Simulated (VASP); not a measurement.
## Which magnetic order does Pm take?

Is Pm a ferromagnet or an antiferromagnet at this level? The start is a computed cell from the Materials Project.

Program: VASP 6.6.1. Level of theory: PBE, spin-polarised, from parallel moments; plane waves and PAW (Pm), in the first sound run; inputs show where later runs differ. Results are calculated unless marked as measured.

Report form: the programs' logs are mostly left out.

**1. Starting point**

It takes space group P6_3/mmc (No. 194, hexagonal). The conventional cell has a = 3.676 Å, b = 3.676 Å, c = 11.799 Å, α = 90.00°, β = 90.00°, γ = 120.00°. Nearest to Pm lie 12 Pm at 3.63 to 3.68 Å. Nearest to Pm lie 12 Pm at 3.63 to 3.68 Å.

Coordinates:

```xyz
4
Lattice="3.6762 0.0000 0.0000 -1.8381 3.1837 0.0000 0.0000 0.0000 11.7991" Properties=species:S:1:pos:R:3 pbc="T T T"
Pm    1.8381    1.0612    8.8493
Pm    0.0000    0.0000    5.8996
Pm    0.0000    2.1224    2.9498
Pm    0.0000    0.0000    0.0000
```

**2. Magnetic order, start order fm, signs ++++**

Each run starts from other signs of the moments at the same geometry and cutoff; gentle mixing helps it keep them. Any wave vector in a name is a fraction of the reciprocal vectors of the first cell as typed.

INCAR reads:

```
SYSTEM = Pm
PREC = Accurate
ENCUT = 410
EDIFF = 1E-06
NELM = 150
ISMEAR = 0
SIGMA = 0.05
LREAL = .FALSE.
ALGO = Normal
GGA = PE
NBANDS = 48
ISPIN = 2
MAGMOM = 4 4 4 4
LASPH = .TRUE.
LMAXMIX = 6
AMIX = 0.2
BMIX = 1E-04
AMIX_MAG = 0.8
BMIX_MAG = 1E-04
LORBIT = 11
LWAVE = .FALSE.
LCHARG = .TRUE.
```

POSCAR reads:

```
Pm
1.0
    3.6761810624      0.0000000000      0.0000000000
   -1.8380905312      3.1836661890      0.0000000000
    0.0000000000      0.0000000000     11.7991114600
Pm
4
Direct
    0.6666666667      0.3333333333      0.7500000000
    0.0000000000      0.0000000000      0.5000000000
    0.3333333333      0.6666666667      0.2500000000
    0.0000000000      0.0000000000      0.0000000000
```

KPOINTS reads:

```
Automatic mesh
0
Gamma
6 6 2
0 0 0
```

Potentials, in the order of the species: Pm (PBE family, release 64).

On the command line:

```console
> mpirun -np 1 vasp_std
```

The job ended after 10 min (1 MPI rank of Intel Xeon 6975P-C (Granite Rapids), shared host; peak memory 0.3 GiB).

The magnetic state follows from one typed start and may not be the lowest. The k-mesh is coarse for a metal.

This step gave:

| Quantity | Value |
| --- | --- |
| electronic cycles | 128 |
| electrons | 60 |
| free energy (TOTEN) | -30.47 eV |
| energy at zero smearing | -30.44 eV |
| Fermi energy | 5.808 eV |
| moment of the cell, from the last line of the log | 21.34 μB |
| metallic | yes |

Spin moment in the PAW sphere by atom:

| atom | spin moment in the PAW sphere (μB) |
| --- | --- |
| Pm1 | 4.63 |
| Pm2 | 4.63 |
| Pm3 | 4.63 |
| Pm4 | 4.63 |

Spin density in the ac plane at fractional y = 0.000, with atoms of Pm within 0.2 Å of it.

Values in e/Å³, 24 rows by 14 columns, each cell a mean:
```
4.1 3.0 1.1 0.2 0.1 0.0 0.0 0.0 0.0 0.0 0.1 0.4 1.6 3.4
0.3 0.3 0.2 0.1 0.0 0.0 0.0 0.0 0.0 0.0 0.0 0.1 0.2 0.3
0.0 0.0 0.0 0.0 0.0 0.0 0.0 0.0 0.0 0.0 0.0 0.0 0.0 0.0
0.0 0.0 0.0 0.0 0.0 0.0 0.0 0.0 0.0 0.0 0.0 0.0 0.0 0.0
0.0 0.0 0.0 0.0 0.0 0.0 0.0 0.0 0.0 0.0 0.0 0.0 0.0 0.0
0.0 0.0 0.0 0.0 0.0 0.1 0.1 0.1 0.1 0.1 0.0 0.0 0.0 0.0
0.0 0.0 0.0 0.0 0.0 0.1 0.1 0.0 0.1 0.1 0.0 0.0 0.0 0.0
0.0 0.0 0.0 0.0 0.0 0.0 0.0 0.0 0.0 0.0 0.0 0.0 0.0 0.0
0.0 0.0 0.0 0.0 0.0 0.0 0.0 0.0 0.0 0.0 0.0 0.0 0.0 0.0
0.0 0.1 0.1 0.0 0.0 0.0 0.0 0.0 0.0 0.0 0.0 0.0 0.1 0.1
1.1 1.0 0.4 0.1 0.0 0.0 0.0 0.0 0.0 0.0 0.0 0.1 0.5 1.1
6.1 4.4 1.8 0.3 0.1 0.0 0.0 0.0 0.0 0.0 0.1 0.6 2.4 5.0
4.3 3.1 1.2 0.2 0.1 0.0 0.0 0.0 0.0 0.0 0.1 0.4 1.6 3.5
0.2 0.3 0.2 0.1 0.0 0.0 0.0 0.0 0.0 0.0 0.0 0.1 0.2 0.3
0.0 0.0 0.0 0.0 0.0 0.0 0.0 0.0 0.0 0.0 0.0 0.0 0.0 0.0
0.0 0.0 0.0 0.0 0.0 0.0 0.0 0.0 0.0 0.0 0.0 0.0 0.0 0.0
0.0 0.0 0.0 0.0 0.0 0.0 0.0 0.0 0.0 0.0 0.0 0.0 0.0 0.0
0.0 0.0 0.0 0.0 0.0 0.1 0.1 0.1 0.1 0.1 0.0 0.0 0.0 0.0
0.0 0.0 0.0 0.0 0.0 0.1 0.1 0.0 0.1 0.1 0.0 0.0 0.0 0.0
0.0 0.0 0.0 0.0 0.0 0.0 0.0 0.0 0.0 0.0 0.0 0.0 0.0 0.0
0.0 0.0 0.0 0.0 0.0 0.0 0.0 0.0 0.0 0.0 0.0 0.0 0.0 0.0
0.0 0.1 0.1 0.0 0.0 0.0 0.0 0.0 0.0 0.0 0.0 0.0 0.1 0.1
1.3 1.1 0.4 0.1 0.0 0.0 0.0 0.0 0.0 0.0 0.0 0.1 0.6 1.2
6.1 4.4 1.8 0.3 0.1 0.0 0.0 0.0 0.0 0.0 0.1 0.6 2.4 4.9
```
Columns run along a (3.7 Å), rows up along c (11.8 Å). Atoms in or near the plane, at fractional coordinates: Pm at (0.00, 0.50), Pm at (0.00, 0.00).

Valence density in the ac plane at fractional y = 0.000, with atoms of Pm within 0.2 Å of it. It is the smooth field of the valence electrons, not physical close to the nuclei.

Values in e/Å³, 24 rows by 14 columns, each cell a mean:
```
5.2 4.7 3.0 1.2 0.5 0.2 0.1 0.1 0.1 0.2 0.6 1.7 3.5 4.9
1.6 1.5 0.9 0.4 0.2 0.1 0.1 0.1 0.1 0.1 0.2 0.5 1.1 1.6
0.2 0.2 0.2 0.1 0.1 0.1 0.1 0.1 0.1 0.1 0.1 0.1 0.2 0.2
0.1 0.1 0.1 0.1 0.1 0.1 0.1 0.1 0.1 0.1 0.1 0.1 0.1 0.1
0.1 0.1 0.1 0.1 0.1 0.2 0.3 0.3 0.2 0.2 0.1 0.1 0.1 0.1
0.1 0.1 0.1 0.1 0.2 0.3 0.5 0.5 0.4 0.3 0.2 0.1 0.1 0.1
0.1 0.1 0.1 0.1 0.2 0.3 0.4 0.4 0.4 0.3 0.2 0.1 0.1 0.1
0.1 0.1 0.1 0.1 0.1 0.1 0.2 0.2 0.2 0.1 0.1 0.1 0.1 0.1
0.1 0.1 0.1 0.1 0.1 0.1 0.1 0.1 0.1 0.1 0.1 0.1 0.1 0.1
0.5 0.5 0.3 0.2 0.1 0.1 0.1 0.1 0.1 0.1 0.1 0.2 0.4 0.5
2.9 2.7 1.7 0.7 0.3 0.1 0.1 0.1 0.1 0.2 0.3 0.9 2.0 2.8
6.0 5.5 3.8 1.6 0.6 0.2 0.1 0.1 0.1 0.3 0.7 2.2 4.3 5.7
5.2 4.8 3.1 1.2 0.5 0.2 0.1 0.1 0.1 0.2 0.6 1.7 3.6 5.0
1.5 1.4 0.9 0.4 0.2 0.1 0.1 0.1 0.1 0.1 0.2 0.5 1.0 1.5
0.2 0.2 0.2 0.1 0.1 0.1 0.1 0.1 0.1 0.1 0.1 0.1 0.2 0.2
0.1 0.1 0.1 0.1 0.1 0.1 0.1 0.1 0.1 0.1 0.1 0.1 0.1 0.1
0.1 0.1 0.1 0.1 0.1 0.2 0.3 0.3 0.2 0.2 0.1 0.1 0.1 0.1
0.1 0.1 0.1 0.1 0.2 0.3 0.5 0.5 0.4 0.3 0.2 0.1 0.1 0.1
0.1 0.1 0.1 0.1 0.2 0.3 0.4 0.4 0.4 0.3 0.2 0.1 0.1 0.1
0.1 0.1 0.1 0.1 0.1 0.2 0.2 0.2 0.2 0.1 0.1 0.1 0.1 0.1
0.1 0.1 0.1 0.1 0.1 0.1 0.1 0.1 0.1 0.1 0.1 0.1 0.1 0.1
0.5 0.4 0.3 0.2 0.1 0.1 0.1 0.1 0.1 0.1 0.1 0.2 0.3 0.5
3.0 2.8 1.7 0.7 0.3 0.1 0.1 0.1 0.1 0.2 0.3 1.0 2.0 2.9
5.9 5.5 3.8 1.6 0.6 0.2 0.1 0.1 0.1 0.3 0.7 2.2 4.3 5.7
```
Columns run along a (3.7 Å), rows up along c (11.8 Å). Atoms in or near the plane, at fractional coordinates: Pm at (0.00, 0.50), Pm at (0.00, 0.00).

The largest moment at the end is 4.63 μB, and the cell's total moment is 21.34 μB.

**3. Magnetic order, start order AFM 1, signs ++--**

This step: PBE, spin-polarised, from moments of both signs; plane waves and PAW (Pm) (VASP 6.6.1).

INCAR, as its differences from that of step 2:

```diff
@@ -12,3 +12,3 @@
 ISPIN = 2
-MAGMOM = 4 4 4 4
+MAGMOM = 4 4 -4 -4
 LASPH = .TRUE.
```

POSCAR is that of step 2.

KPOINTS is that of step 2.

On the command line:

```console
> mpirun -np 1 vasp_std
```

It took 5 min on 1 MPI rank; peak memory 0.3 GiB.

Numbers from this step:

```
electronic cycles       : 53
free energy (TOTEN)     : -30.45 eV
energy at zero smearing : -30.41 eV
Fermi energy            : 5.800 eV
```

Spin moment in the PAW sphere by atom:

```csv
atom,spin moment in the PAW sphere (μB)
Pm1,4.62
Pm2,4.60
Pm3,-4.62
Pm4,-4.60
```

Force by atom:

```csv
atom,x (eV/Å),y (eV/Å),z (eV/Å),size
Pm1,0.000,0.000,-0.131,0.131
Pm2,0.000,0.000,0.131,0.131
Pm3,0.000,0.000,-0.131,0.131
Pm4,0.000,0.000,0.131,0.131
```

Spin density in the ac plane at fractional y = 0.000, with atoms of Pm within 0.2 Å of it.

Values in e/Å³, 24 rows by 14 columns, each cell a mean:
```
-4.2 -3.0 -1.2 -0.2 -0.1  0.0  0.0  0.0  0.0  0.0 -0.1 -0.4 -1.6 -3.4
-0.4 -0.3 -0.2 -0.1  0.0  0.0  0.0  0.0  0.0  0.0  0.0 -0.1 -0.2 -0.4
 0.0  0.0  0.0  0.0  0.0  0.0  0.0  0.0  0.0  0.0  0.0  0.0  0.0  0.0
 0.0  0.0  0.0  0.0  0.0  0.0  0.0  0.0  0.0  0.0  0.0  0.0  0.0  0.0
 0.0  0.0  0.0  0.0  0.0  0.0  0.0  0.0  0.0  0.0  0.0  0.0  0.0  0.0
 0.0  0.0  0.0  0.0  0.0  0.1  0.1  0.1  0.1  0.1  0.0  0.0  0.0  0.0
 0.0  0.0  0.0  0.0  0.0  0.1  0.1  0.0  0.1  0.1  0.0  0.0  0.0  0.0
 0.0  0.0  0.0  0.0  0.0  0.0  0.0  0.0  0.0  0.0  0.0  0.0  0.0  0.0
 0.0  0.0  0.0  0.0  0.0  0.0  0.0  0.0  0.0  0.0  0.0  0.0  0.0  0.0
 0.1  0.1  0.1  0.0  0.0  0.0  0.0  0.0  0.0  0.0  0.0  0.0  0.1  0.1
 1.3  1.0  0.4  0.1  0.0  0.0  0.0  0.0  0.0  0.0  0.1  0.1  0.5  1.1
 6.2  4.4  1.9  0.4  0.1  0.0  0.0  0.0  0.0  0.1  0.1  0.7  2.5  5.0
 4.3  3.1  1.3  0.2  0.1  0.0  0.0  0.0  0.0  0.0  0.1  0.5  1.7  3.5
 0.3  0.3  0.2  0.1  0.0  0.0  0.0  0.0  0.0  0.0  0.0  0.1  0.2  0.3
 0.0  0.0  0.0  0.0  0.0  0.0  0.0  0.0  0.0  0.0  0.0  0.0  0.0  0.0
 0.0  0.0  0.0  0.0  0.0  0.0  0.0  0.0  0.0  0.0  0.0  0.0  0.0  0.0
 0.0  0.0  0.0  0.0  0.0  0.0  0.0  0.0  0.0  0.0  0.0  0.0  0.0  0.0
 0.0  0.0  0.0  0.0  0.0 -0.1 -0.1 -0.1 -0.1 -0.1  0.0  0.0  0.0  0.0
 0.0  0.0  0.0  0.0  0.0 -0.1 -0.1  0.0 -0.1 -0.1  0.0  0.0  0.0  0.0
 0.0  0.0  0.0  0.0  0.0  0.0  0.0  0.0  0.0  0.0  0.0  0.0  0.0  0.0
 0.0  0.0  0.0  0.0  0.0  0.0  0.0  0.0  0.0  0.0  0.0  0.0  0.0  0.0
-0.1 -0.1 -0.1  0.0  0.0  0.0  0.0  0.0  0.0  0.0  0.0  0.0 -0.1 -0.1
-1.4 -1.1 -0.4 -0.1  0.0  0.0  0.0  0.0  0.0  0.0 -0.1 -0.2 -0.6 -1.2
-6.1 -4.4 -1.9 -0.4 -0.1  0.0  0.0  0.0  0.0 -0.1 -0.1 -0.7 -2.5 -4.9
```
Columns run along a (3.7 Å), rows up along c (11.8 Å). Atoms in or near the plane, at fractional coordinates: Pm at (0.00, 0.50), Pm at (0.00, 0.00).

Valence density in the ac plane at fractional y = 0.000, with atoms of Pm within 0.2 Å of it. It is the smooth field of the valence electrons, not physical close to the nuclei.

Values in e/Å³, 24 rows by 14 columns, each cell a mean:
```
5.2 4.7 3.1 1.3 0.5 0.2 0.1 0.1 0.1 0.2 0.6 1.8 3.5 4.9
1.7 1.5 0.9 0.4 0.2 0.1 0.1 0.1 0.1 0.1 0.2 0.5 1.1 1.6
0.2 0.2 0.2 0.1 0.1 0.1 0.1 0.1 0.1 0.1 0.1 0.1 0.2 0.2
0.1 0.1 0.1 0.1 0.1 0.1 0.1 0.1 0.1 0.1 0.1 0.1 0.1 0.1
0.1 0.1 0.1 0.1 0.1 0.2 0.3 0.3 0.2 0.2 0.1 0.1 0.1 0.1
0.1 0.1 0.1 0.1 0.2 0.4 0.5 0.5 0.4 0.3 0.2 0.1 0.1 0.1
0.1 0.1 0.1 0.1 0.2 0.3 0.4 0.4 0.4 0.3 0.2 0.1 0.1 0.1
0.1 0.1 0.1 0.1 0.1 0.1 0.2 0.2 0.2 0.1 0.1 0.1 0.1 0.1
0.1 0.1 0.1 0.1 0.1 0.1 0.1 0.1 0.1 0.1 0.1 0.1 0.1 0.1
0.5 0.5 0.3 0.2 0.1 0.1 0.1 0.1 0.1 0.1 0.1 0.2 0.4 0.5
3.1 2.7 1.7 0.7 0.3 0.1 0.1 0.1 0.1 0.2 0.3 0.9 2.0 2.9
6.0 5.5 3.9 1.6 0.6 0.2 0.1 0.1 0.1 0.3 0.7 2.3 4.4 5.7
5.3 4.8 3.2 1.3 0.5 0.2 0.1 0.1 0.1 0.2 0.6 1.8 3.6 5.0
1.6 1.4 0.9 0.4 0.2 0.1 0.1 0.1 0.1 0.1 0.2 0.5 1.0 1.5
0.2 0.2 0.2 0.1 0.1 0.1 0.1 0.1 0.1 0.1 0.1 0.1 0.2 0.2
0.1 0.1 0.1 0.1 0.1 0.1 0.1 0.1 0.1 0.1 0.1 0.1 0.1 0.1
0.1 0.1 0.1 0.1 0.1 0.2 0.3 0.3 0.2 0.2 0.1 0.1 0.1 0.1
0.1 0.1 0.1 0.1 0.2 0.4 0.5 0.5 0.4 0.3 0.2 0.1 0.1 0.1
0.1 0.1 0.1 0.1 0.2 0.3 0.4 0.4 0.4 0.3 0.2 0.1 0.1 0.1
0.1 0.1 0.1 0.1 0.1 0.1 0.2 0.2 0.2 0.1 0.1 0.1 0.1 0.1
0.1 0.1 0.1 0.1 0.1 0.1 0.1 0.1 0.1 0.1 0.1 0.1 0.1 0.1
0.5 0.4 0.3 0.2 0.1 0.1 0.1 0.1 0.1 0.1 0.1 0.2 0.3 0.5
3.2 2.8 1.7 0.7 0.3 0.1 0.1 0.1 0.1 0.2 0.3 1.0 2.0 2.9
5.9 5.5 3.9 1.6 0.6 0.2 0.1 0.1 0.1 0.3 0.7 2.3 4.4 5.7
```
Columns run along a (3.7 Å), rows up along c (11.8 Å). Atoms in or near the plane, at fractional coordinates: Pm at (0.00, 0.50), Pm at (0.00, 0.00).

The largest moment at the end is 4.62 μB, and the cell's total moment is 0.00 μB.

**4. Magnetic order, start order AFM 2, signs +-+-**

INCAR, as its differences from that of step 3:

```diff
@@ -12,3 +12,3 @@
 ISPIN = 2
-MAGMOM = 4 4 -4 -4
+MAGMOM = 4 -4 4 -4
 LASPH = .TRUE.
@@ -21,2 +21,2 @@
 LWAVE = .FALSE.
-LCHARG = .TRUE.
+LCHARG = .FALSE.
```

POSCAR is that of step 3.

KPOINTS is that of step 3.

On the command line:

```console
> mpirun -np 1 vasp_std
```

Elapsed: 13 min, on 1 MPI rank; peak memory 0.31 GiB.

The electronic loop did not meet EDIFF within NELM cycles, so this run is left out of the comparison.

**5. Magnetic order, start order ferri 3, signs +++-**

INCAR, as its differences from that of step 4:

```diff
@@ -12,3 +12,3 @@
 ISPIN = 2
-MAGMOM = 4 -4 4 -4
+MAGMOM = 4 4 4 -4
 LASPH = .TRUE.
```

POSCAR is that of step 4.

KPOINTS is that of step 4.

On the command line:

```console
> mpirun -np 1 vasp_std
```

It took 7.4 min on 1 MPI rank; peak memory 0.3 GiB.

Spin moment in the PAW sphere by atom:

```
atom  spin moment in the PAW sphere (μB)
 Pm1                                4.51
 Pm2                                4.69
 Pm3                                4.51
 Pm4                               -4.64
```

The largest moment at the end is 4.69 μB, and the cell's total moment is 10.21 μB.

**6. The series together**

Times are for 1 MPI rank of Intel Xeon 6975P-C (Granite Rapids), shared host. The series side by side:

```csv
no.,start order,energy at zero smearing (eV),"moment of the cell, from the last line of the log (μB)",time,memory (GiB)
1,fm,-30.44,21.34,10 min,0.3
2,afm 1,-30.41,0,5 min,0.3
3,ferri 3,-30.50,10.21,7.4 min,0.3
```

**7. No spin polarisation**

This step: PBE, no spin polarisation; plane waves and PAW (Pm) (VASP 6.6.1).

A run without spin shows what magnetism as such gains.

INCAR reads:

```
SYSTEM = Pm
PREC = Accurate
ENCUT = 410
EDIFF = 1E-06
NELM = 150
ISMEAR = 0
SIGMA = 0.05
LREAL = .FALSE.
ALGO = Normal
GGA = PE
NBANDS = 37
LASPH = .TRUE.
LORBIT = 11
LWAVE = .FALSE.
LCHARG = .FALSE.
AMIX = 0.2
BMIX = 1E-04
AMIX_MAG = 0.8
BMIX_MAG = 1E-04
```

POSCAR is that of step 5.

KPOINTS is that of step 5.

On the command line:

```console
> mpirun -np 1 vasp_std
```

Wall time 5.8 min (1 MPI rank); peak memory 0.22 GiB.

The electronic loop did not meet EDIFF within NELM cycles, so this run is left out of the comparison.

**8. Summary**

This step: collinear magnetic orders, PBE; plane waves and PAW (VASP 6.6.1).

Derived from the runs above.

This step gave:

```
mean moment in the lowest run : 4.586 μB
nearest-neighbour exchange    : -1.300 meV
```

Orders, by row:

```csv
order,signs,energy above the lowest (meV/magnetic atom),total moment (μB),mean moment on carriers (μB),gap on the mesh (eV),"signs at the end, of the atoms given a moment"
fm,++++,15.47,21.34,4.63,0,++++
afm 1,++--,23.13,0,4.608,0,++--
ferri 3,+++-,0,10.21,4.586,0,+++-
```

E = E0 - sum over pairs, each once, of J e_i.e_j with unit vectors; J > 0 favours parallel moments; fitted to the orders that kept their signs. Exchange, by row:

```csv
pair,distance in the start cell (Å),J (meV)
Pm-Pm,3.63,-1.3
```

**9. Results**

| Quantity | Value |
| --- | --- |
| mean moment in the lowest run | 4.59 μB |
| nearest-neighbour exchange | -1.30 meV |

**Reading.** The lowest run started as ferri 3 and holds 4.59 μB on average over the atoms that were given a moment; the next state, from fm, lies 15.5 meV a magnetic atom higher. It ends with the signs +++- and a net moment of 10.21 μB a cell: opposed moments that don't cancel. The fit leaves 9.44 meV a magnetic atom unexplained; farther shells are lumped into these constants. On this k mesh the moments and energy differences of a metal are not converged, and no denser mesh was tried, so the order found is tentative. Only these collinear orders were tried, and their comparison leaves spin-orbit coupling out.

**Getting the failed run to converge**

The single point in step 7 didn't reach self-consistency in the 150 steps that NELM allowed. Late in its longest cycle it stood at:

```text
DAV: 148    -0.186243285926E+02    0.83914E-02   -0.68528E+00  2048   0.148E+01    0.597E+00
DAV: 149    -0.186353208027E+02   -0.10992E-01   -0.66612E+00  2048   0.141E+01    0.436E+00
DAV: 150    -0.186295669592E+02    0.57538E-02   -0.68861E+00  2048   0.148E+01
```

VASP says so:

```text
 -----------------------------------------------------------------------------
|                                                                             |
|           W    W    AA    RRRRR   N    N  II  N    N   GGGG   !!!           |
|           W    W   A  A   R    R  NN   N  II  NN   N  G    G  !!!           |
|           W    W  A    A  R    R  N N  N  II  N N  N  G       !!!           |
|           W WW W  AAAAAA  RRRRR   N  N N  II  N  N N  G  GGG   !            |
|           WW  WW  A    A  R   R   N   NN  II  N   NN  G    G                |
|           W    W  A    A  R    R  N    N  II  N    N   GGGG   !!!           |
|                                                                             |
|     The electronic self-consistency was not achieved in the given           |
|     number of steps (NELM). The forces and other quantities evaluated       |
|     might not be reliable so examine the results carefully. If you find     |
|     spurious results, we suggest increasing NELM, if you were close to      |
|     convergence or switching to a different ALGO or adjusting the           |
|     density mixing parameters otherwise.                                    |
|                                                                             |
 -----------------------------------------------------------------------------
```

The first run and the new tries:

| run | outcome | wall time |
| --- | --- | --- |
| first run | not converged after 150 cycles | 5.8 min |
| the same settings | not converged after 150 cycles | 3.9 min |
| more electronic steps | not converged after 400 cycles | 9.7 min |
| gentler mixing of the density and more electronic steps | stopped with an error | 7.6 min |
| direct minimisation of the orbitals in place of density mixing and more electronic steps | converged after 357 cycles | 9.3 min |

The first run was on 1 MPI rank of Intel Xeon 6975P-C (Granite Rapids), shared host. The new runs used another build of VASP 6.6.1, on 4 MPI ranks of AMD EPYC (Zen 3) in a virtual machine, shared host. The input that worked differs from the first in these lines:

```diff
-NELM = 150
+NELM = 400
-ALGO = Normal
+ALGO = All
+KPAR = 4
+ISEARCH = 1
```

KPAR shares the k points among the ranks. Started by `mpirun -np 4 vasp_std`, it ends with:

```text
CGA: 357    -0.178774824105E+02   -0.78283E-06   -0.78023E-06   518   0.288E-04  -0.134E-05
 gam= 0.149 g(H,U,f)=  0.125E-04 0.137E-04 0.265E-05 ort(H,U,f) = 0.486E-04-0.421E-04-0.783E-05
 gam= 0.149 trial= 0.039  step=  0.0269 mean=  0.0392
 final diagonalization occupied
   1 F= -.17877482E+02 E0= -.17808911E+02  d E =-.137142E+00
```

Among its results: energy -17.8089 eV; no gap; pressure -5.05 GPa.

[Lines on the potential files, build, host, timing and source positions are cut from VASP's logs without a mark.]

[Logs are printed without paths, hosts, clocks, repeated set-up lines and the standing remarks that a program may print on its own settings, such as how far it seeks lower states.]

[Hosts, paths, dates, database ids (printed as entryN), source tags and the programs' standing remarks are cut or masked in the printed files.]

[Runs that stopped without an error message from VASP are left out.]

[In band tables of VASP the shares of atoms and orbitals are scaled to a sum of 1 inside the atoms' spheres.]
